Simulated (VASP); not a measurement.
# GW on WS2 (Tungstenite), part 3 of 4

Aim: the quasiparticle gap of WS2 (Tungstenite), and what it costs to get it. The cell has space group P6_3/mmc. The start is a cell from a database of measured crystal structures.

VASP 6.6.1, plane waves and PAW; the level of theory is named at each step.

So far, quasiparticle gap on the mesh (eV): step 4 (G0W0, ENCUTGW 80, bands in the sums 184) 1.55. Also gap on the k-mesh (eV): step 3 (empty bands) 1.05.

The database entry behind the starting cell differs from later determinations by our own check (an axis about 1.4 % long against later determinations), so it need not match the best structure at ambient conditions.

### 6. G0W0, ENCUTGW 110, bands in the sums 288

This step: G0W0 on PBE, no spin polarisation; plane waves and PAW (W_sv_GW, S_GW) (VASP 6.6.1).

ENCUTGW rises to 110 eV and the bands with it, to about the number of plane waves under that cutoff.

Contents of INCAR:

```
SYSTEM = WS2
PREC = Accurate
ENCUT = 340
ISMEAR = 0
SIGMA = 0.01
LREAL = .FALSE.
GGA = PE
NBANDS = 288
LASPH = .TRUE.
ALGO = EVGW0
NELMGW = 1
ENCUTGW = 110
NOMEGA = 48
PRECFOCK = Fast
NBANDSGW = 40
LWAVE = .FALSE.
LCHARG = .FALSE.
```

Contents of POSCAR:

```
WS2
1.0
    3.1800000000      0.0000000000      0.0000000000
   -1.5900000000      2.7539607840      0.0000000000
    0.0000000000      0.0000000000     12.5000000000
W S
2 4
Direct
    0.3333333333      0.6666666667      0.2500000000
    0.6666666667      0.3333333333      0.7500000000
    0.3333333333      0.6666666667      0.6250000000
    0.6666666667      0.3333333333      0.1250000000
    0.3333333333      0.6666666667      0.8750000000
    0.6666666667      0.3333333333      0.3750000000
```

Contents of KPOINTS:

```
Automatic mesh
0
Gamma
6 6 2
0 0 0
```

PAW data sets: W_sv_GW and S_GW (PBE family, release 64).

On the command line:

```sh
$ mpirun -np 8 vasp_std
```

Log:

```text
[banner, memory and clock lines left out]
running    8 mpi-ranks, on    1 nodes
[...]
[... a notice as in an earlier step ...]

|                                                                             |
|           W    W    AA    RRRRR   N    N  II  N    N   GGGG   !!!           |
|           W    W   A  A   R    R  NN   N  II  NN   N  G    G  !!!           |
|           W    W  A    A  R    R  N N  N  II  N N  N  G       !!!           |
|           W WW W  AAAAAA  RRRRR   N  N N  II  N  N N  G  GGG   !            |
|           WW  WW  A    A  R   R   N   NN  II  N   NN  G    G                |
|           W    W  A    A  R    R  N    N  II  N    N   GGGG   !!!           |
|                                                                             |
|     The default for ENCUTGWSOFT is different in this version of VASP.       |
|     please manually set ENCUTGWSOFT =110 in the INCAR file.                 |
|                                                                             |

[...]
total number of BLAS operations      11969.17 Gflops
NQ=  10    0.3333    0.0000    0.5000,
|.........|.........|.........|.........|.........|.........|.........|.........
 performed      20357000 updates of chi_q(r,r)
 total number of BLAS operations      13472.70 Gflops
NQ=  11    0.5000    0.0000    0.5000,
|.........|.........|.........|.........|.........|.........|.........|.........
 performed      22121000 updates of chi_q(r,r)
 total number of BLAS operations      14643.40 Gflops
NQ=  12    0.1667    0.1667    0.5000,
|.........|.........|.........|.........|.........|.........|.........|.........
 performed      24484000 updates of chi_q(r,r)
 total number of BLAS operations      16125.68 Gflops
NQ=  13    0.3333    0.1667    0.5000,
|.........|.........|.........|.........|.........|.........|.........|.........
 performed      27123000 updates of chi_q(r,r)
 total number of BLAS operations      17877.33 Gflops
NQ=  14    0.3333    0.3333    0.5000,
|.........|.........|.........|.........|.........|.........|.........|.........
 performed      28656000 updates of chi_q(r,r)
 total number of BLAS operations      18853.17 Gflops
 resolving degeneracies of screened two electron integrals

 calculate QP shifts <psi_nk| G(iteration)W_0 |psi_nk>: iteration 1
 entering main loop
[key lines of the parts left out:]
E-fermi :   8.0179
```

Wall time 7.1 min (8 MPI ranks of Intel Xeon 6975P-C (Granite Rapids), shared host); peak memory 2.9 GiB.

OUTCAR, selected parts (step 6):

```text
 QP shifts <psi_nk| G(iteration)W_0 |psi_nk>: iteration 1
 for sc-GW calculations column KS-energies equals QP-energies in previous step
 and V_xc(KS)=  KS-energies - (<T + V_ion + V_H > + <T+V_H+V_ion>^1  + <V_x>^1)
 k-point   1 :       0.0000    0.0000    0.0000
  band No.  KS-energies  QP-energies   sigma(KS)   V_xc(KS)     V^pw_x(r,r')   Z            occupation Imag(sigma)
    ...
     23       5.2297       4.9547     -15.5330     -15.1770     -17.1534       0.7726       2.0000       0.2730
     24       5.9234       5.4577     -14.3006     -13.6979     -16.2995       0.7727       2.0000       0.2964
     25       6.4038       6.1762     -14.3240     -14.0306     -15.2612       0.7758       2.0000       0.2131
     26       7.4947       7.3941     -15.3197     -15.1895     -15.8722       0.7719       2.0000       0.1440
     27       9.7386      10.3706     -14.1067     -14.9206     -10.2770       0.7764       0.0000      -0.3234
     28       9.7386      10.3706     -14.1067     -14.9206     -10.2770       0.7764       0.0000      -0.3234
     29       9.7463      10.3723     -14.0420     -14.8480     -10.1997       0.7767       0.0000      -0.3243
     30       9.7463      10.3723     -14.0420     -14.8480     -10.1997       0.7767       0.0000      -0.3243
    ...

[... 1 part as in an earlier step ...]

[... 2 further parts left out ...]
[key lines of the parts left out:]
E-fermi :   8.0179
```

The gap is now 1.580 eV, +34 meV against the GW run before. Spin-orbit coupling is left out. VASP warns that the automatic setting of its frequency mesh failed and advises more k points, so the value is in doubt.

### 7. Empty bands

This step: PBE, no spin polarisation; plane waves and PAW (W_sv_GW, S_GW) (VASP 6.6.1).

The empty bands are made again, for the run that follows.

Contents of INCAR:

```
SYSTEM = WS2
PREC = Accurate
ENCUT = 340
ISMEAR = 0
SIGMA = 0.01
LREAL = .FALSE.
GGA = PE
NBANDS = 416
LASPH = .TRUE.
ALGO = Exact
NELM = 1
LWAVE = .TRUE.
LCHARG = .FALSE.
LOPTICS = .TRUE.
NEDOS = 1000
CSHIFT = 0.1
```

POSCAR is that of step 6.

KPOINTS is that of step 6.

On the command line:

```sh
$ mpirun -np 8 vasp_std
```

Log:

```text
[banner, memory and clock lines left out]
running    8 mpi-ranks, on    1 nodes
[...]
[... a notice as in an earlier step ...]

 LDA part: xc-table for (Slater+PW92), standard interpolation
 found WAVECAR, reading the header
  number of bands has changed, file:    32 present:   416
  trying to continue reading WAVECAR, but it might fail
 POSCAR, INCAR and KPOINTS ok, starting setup
[...]
reading WAVECAR
 random initialization beyond band           32
 the WAVECAR file was read successfully
 initial charge from wavefunction
 entering main loop
       N       E                     dE             d eps       ncg     rms          rms(c)
[... 1 cycle as in an earlier step ...]
   1 F= -.51331907E+02 E0= -.51331907E+02  d E =-.498182E-35
 writing wavefunctions
 optical routines
 imaginary and real dielectric function
 recalculating local potential from charge density
 direction            1
 direction            2
 direction            3
```

It took 21 s on 8 MPI ranks; peak memory 2 GiB.

From OUTCAR (step 7):

```text
  Total        0.0187937      0.0187937      1.3286228     -0.0000000     -0.0000000      0.0000000
  in kB        0.2750610      0.2750610     19.4454236     -0.0000000     -0.0000000      0.0000000
  external PRESSURE =       6.6651819 kB  Pullay stress =       0.0000000 kB

 POSITION                                       TOTAL-FORCE (eV/Angst)
 -----------------------------------------------------------------------------------
     -0.00000      1.83597      3.12500         0.000000     -0.000000     -0.000000
      1.59000      0.91799      9.37500        -0.000000      0.000000     -0.000000
     -0.00000      1.83597      7.81250         0.000000     -0.000000     -0.157893
      1.59000      0.91799      1.56250         0.000000      0.000000     -0.157893
     -0.00000      1.83597     10.93750         0.000000     -0.000000      0.157893
      1.59000      0.91799      4.68750         0.000000     -0.000000      0.157893
 -----------------------------------------------------------------------------------
    total drift:                               -0.000000      0.000000     -0.000000

[... 3 parts as in an earlier step ...]

[... 2 further parts left out ...]
[key lines of the parts left out:]
E-fermi :   7.5794
```

WAVECAR now holds 416 bands for 52 electrons.

### 8. G0W0, ENCUTGW 140, bands in the sums 416

This step: G0W0 on PBE, no spin polarisation; plane waves and PAW (W_sv_GW, S_GW) (VASP 6.6.1).

ENCUTGW rises to 140 eV and the bands with it, to about the number of plane waves under that cutoff.

Contents of INCAR:

```
SYSTEM = WS2
PREC = Accurate
ENCUT = 340
ISMEAR = 0
SIGMA = 0.01
LREAL = .FALSE.
GGA = PE
NBANDS = 416
LASPH = .TRUE.
ALGO = EVGW0
NELMGW = 1
ENCUTGW = 140
NOMEGA = 48
PRECFOCK = Fast
NBANDSGW = 40
LWAVE = .FALSE.
LCHARG = .FALSE.
```

POSCAR is that of step 7.

KPOINTS is that of step 7.

On the command line:

```sh
$ mpirun -np 8 vasp_std
```

Log:

```text
[banner, memory and clock lines left out]
running    8 mpi-ranks, on    1 nodes
[...]
[... a notice as in an earlier step ...]

|                                                                             |
|           W    W    AA    RRRRR   N    N  II  N    N   GGGG   !!!           |
|           W    W   A  A   R    R  NN   N  II  NN   N  G    G  !!!           |
|           W    W  A    A  R    R  N N  N  II  N N  N  G       !!!           |
|           W WW W  AAAAAA  RRRRR   N  N N  II  N  N N  G  GGG   !            |
|           WW  WW  A    A  R   R   N   NN  II  N   NN  G    G                |
|           W    W  A    A  R    R  N    N  II  N    N   GGGG   !!!           |
|                                                                             |
|     The default for ENCUTGWSOFT is different in this version of VASP.       |
|     please manually set ENCUTGWSOFT =140 in the INCAR file.                 |
|                                                                             |

[...]
total number of BLAS operations      34979.59 Gflops
NQ=  10    0.3333    0.0000    0.5000,
|.........|.........|.........|.........|.........|.........|.........|.........
 performed      29837000 updates of chi_q(r,r)
 total number of BLAS operations      39628.51 Gflops
NQ=  11    0.5000    0.0000    0.5000,
|.........|.........|.........|.........|.........|.........|.........|.........
 performed      32428000 updates of chi_q(r,r)
 total number of BLAS operations      43216.56 Gflops
NQ=  12    0.1667    0.1667    0.5000,
|.........|.........|.........|.........|.........|.........|.........|.........
 performed      35884000 updates of chi_q(r,r)
 total number of BLAS operations      47910.94 Gflops
NQ=  13    0.3333    0.1667    0.5000,
|.........|.........|.........|.........|.........|.........|.........|.........
 performed      39740000 updates of chi_q(r,r)
 total number of BLAS operations      53352.98 Gflops
NQ=  14    0.3333    0.3333    0.5000,
|.........|.........|.........|.........|.........|.........|.........|.........
 performed      41998000 updates of chi_q(r,r)
 total number of BLAS operations      56632.44 Gflops
 resolving degeneracies of screened two electron integrals

 calculate QP shifts <psi_nk| G(iteration)W_0 |psi_nk>: iteration 1
 entering main loop
[key lines of the parts left out:]
E-fermi :   8.0179
```

It took 11 min on 8 MPI ranks; peak memory 3.9 GiB; 74 min of CPU time.

From OUTCAR (step 8):

```text
 QP shifts <psi_nk| G(iteration)W_0 |psi_nk>: iteration 1
 for sc-GW calculations column KS-energies equals QP-energies in previous step
 and V_xc(KS)=  KS-energies - (<T + V_ion + V_H > + <T+V_H+V_ion>^1  + <V_x>^1)
 k-point   1 :       0.0000    0.0000    0.0000
  band No.  KS-energies  QP-energies   sigma(KS)   V_xc(KS)     V^pw_x(r,r')   Z            occupation Imag(sigma)
    ...
     23       5.2297       4.8137     -15.7162     -15.1770     -17.1534       0.7715       2.0000       0.2684
     24       5.9234       5.3202     -14.4799     -13.6979     -16.2995       0.7714       2.0000       0.2936
     25       6.4038       6.0681     -14.4641     -14.0306     -15.2612       0.7746       2.0000       0.2093
     26       7.4947       7.2636     -15.4894     -15.1895     -15.8722       0.7704       2.0000       0.1398
     27       9.7386      10.2419     -14.2712     -14.9206     -10.2770       0.7750       0.0000      -0.3247
     28       9.7386      10.2419     -14.2712     -14.9206     -10.2770       0.7750       0.0000      -0.3247
     29       9.7463      10.2440     -14.2061     -14.8480     -10.1997       0.7753       0.0000      -0.3256
     30       9.7463      10.2440     -14.2061     -14.8480     -10.1997       0.7753       0.0000      -0.3256
    ...

[... 1 part as in an earlier step ...]

[... 2 further parts left out ...]
[key lines of the parts left out:]
E-fermi :   8.0179
```

The gap is now 1.603 eV, +22 meV against the GW run before. Spin-orbit coupling is left out. VASP warns that the automatic setting of its frequency mesh failed and advises more k points, so the value is in doubt.

### A fault in the set-up: too few frequencies

The main run discussed here is from an earlier part, so its input isn't shown above.

The log of the run of G0W0 on PBE for WS2 with 184 bands and a gap of 1.546 eV flags a fault:

```text
 -----------------------------------------------------------------------------
|                                                                             |
|           W    W    AA    RRRRR   N    N  II  N    N   GGGG   !!!           |
|           W    W   A  A   R    R  NN   N  II  NN   N  G    G  !!!           |
|           W    W  A    A  R    R  N N  N  II  N N  N  G       !!!           |
|           W WW W  AAAAAA  RRRRR   N  N N  II  N  N N  G  GGG   !            |
|           WW  WW  A    A  R   R   N   NN  II  N   NN  G    G                |
|           W    W  A    A  R    R  N    N  II  N    N   GGGG   !!!           |
|                                                                             |
|     Automatic setting of frequency mesh for GW failed. Frequency mesh       |
|     properly not suitable for determining QP energies. Consider             |
|     increasing number of kpoints.                                           |
|                                                                             |
 -----------------------------------------------------------------------------
```

The input set NOMEGA = 48 and nothing else about the grid, which reaches 421 eV with a spacing of 0.98 eV near 10 eV. Its first step, 1.12 eV, is too large beside a starting gap of 1.05 eV. The warning suggests more k points, but the grid itself can be refined on the same mesh. A coarse grid also brings a wide broadening, because the default CSHIFT goes as OMEGAMAX/NOMEGA, and that shifts the quasiparticle levels.

The rerun takes more frequencies, sets the end of the grid's dense part (OMEGAMAX), and fixes CSHIFT so that grid and broadening can be tested one at a time. After a fresh ground state and empty bands, the GW step runs with these changes:

```diff
-NOMEGA = 48
+NOMEGA = 384
+MAXMEM = 1400
+OMEGAMAX = 30
+CSHIFT = 0.2
```

MAXMEM only caps each rank's memory. Started by `mpirun -np 8 vasp_std`, it gives these band edges in OUTCAR:

```text
 k-point   1 :       0.0000    0.0000    0.0000
  band No.  KS-energies  QP-energies   sigma(KS)   V_xc(KS)     V^pw_x(r,r')   Z            occupation Imag(sigma)
    ...
     26       7.4947       7.6382     -15.0011     -15.1895     -15.8722       0.7616       2.0000       0.0179
    ...
 k-point   5 :       0.1667    0.1667    0.0000
  band No.  KS-energies  QP-energies   sigma(KS)   V_xc(KS)     V^pw_x(r,r')   Z            occupation Imag(sigma)
    ...
     27       8.5412       9.0140     -13.2206     -13.8346      -9.8714       0.7700       0.0000      -0.0331
```

The series that tests it:

| run | NOMEGA | OMEGAMAX (eV) | CSHIFT (eV) | spacing near 10 eV (eV) | grid warning | gap (eV) | wall time |
| --- | --- | --- | --- | --- | --- | --- | --- |
| first run | 48 | default | default | 0.98 | yes | 1.546 | 4.7 min |
| the same again | 48 | default | default | 0.98 | yes | 1.546 | 5.4 min |
| test | 192 | 30 | 0.4 | 0.31 | no | 1.391 | 5.4 min |
| test | 192 | 30 | 0.2 | 0.31 | no | 1.380 | 5.4 min |
| rerun | 384 | 30 | 0.2 | 0.15 | no | 1.376 | 4.7 min |

Doubling the grid from 192 to 384 points moves the gap by 5 meV, and the warning is gone. Halving the broadening from 0.4 to 0.2 eV moves it by 11 meV. So the frequency integration is now good to about 0.02 eV. Differences are taken before rounding. The first run was on 8 MPI ranks of Intel Xeon 6975P-C (Granite Rapids), shared host. The new runs used another build of VASP 6.6.1, on 8 MPI ranks of AMD EPYC (Zen 3) in a virtual machine, shared host.

Each of these GW runs was repeated in this way:

| run | first gap (eV) | rerun (eV) | change (eV) | direct gap (eV) | NOMEGA | last doubling (eV) | wall time, on various hosts |
| --- | --- | --- | --- | --- | --- | --- | --- |
| G0W0 on PBE, 184 bands, ENCUTGW 80 eV | 1.546 | 1.376 | -0.170 | 2.395 → 2.230 | 48 → 384 | -0.005 | 4.7 min (8 ranks) → 4.7 min (8 ranks) |
| G0W0 on PBE, 288 bands, ENCUTGW 110 eV (step 6) | 1.580 | 1.412 | -0.169 | 2.388 → 2.226 | 48 → 384 | -0.003 | 7.1 min (8 ranks) → 6.3 min (16 ranks) |
| G0W0 on PBE, 416 bands, ENCUTGW 140 eV (step 8) | 1.603 | 1.435 | -0.167 | 2.391 → 2.229 | 48 → 384 | -0.003 | 11 min (8 ranks) → 16 min (16 ranks) |

The coarse grids put every gap about 0.17 eV too high. The reruns' values replace them. Differences between these gaps change by up to 0.003 eV. Anything else that rests on VASP's first quasiparticle levels still carries the first grid's error. Convergence in the bands, the response cutoff and the k mesh is a separate matter, which this test doesn't settle.

(Part 3 of 4 ends here.)

[Lines on the potential files, build, host, timing and source positions are cut from VASP's logs without a mark.]

[Logs are printed without paths, hosts, clocks, repeated set-up lines and the standing remarks that a program may print on its own settings, such as how far it seeks lower states.]

[Hosts, paths, dates, database ids (printed as entryN), source tags and the programs' standing remarks are cut or masked in the printed files.]

[Pressures printed for these runs are not shown converged in the cutoff: they can be off by several GPa and have the wrong sign.]

[In band tables of VASP the shares of atoms and orbitals are scaled to a sum of 1 inside the atoms' spheres.]
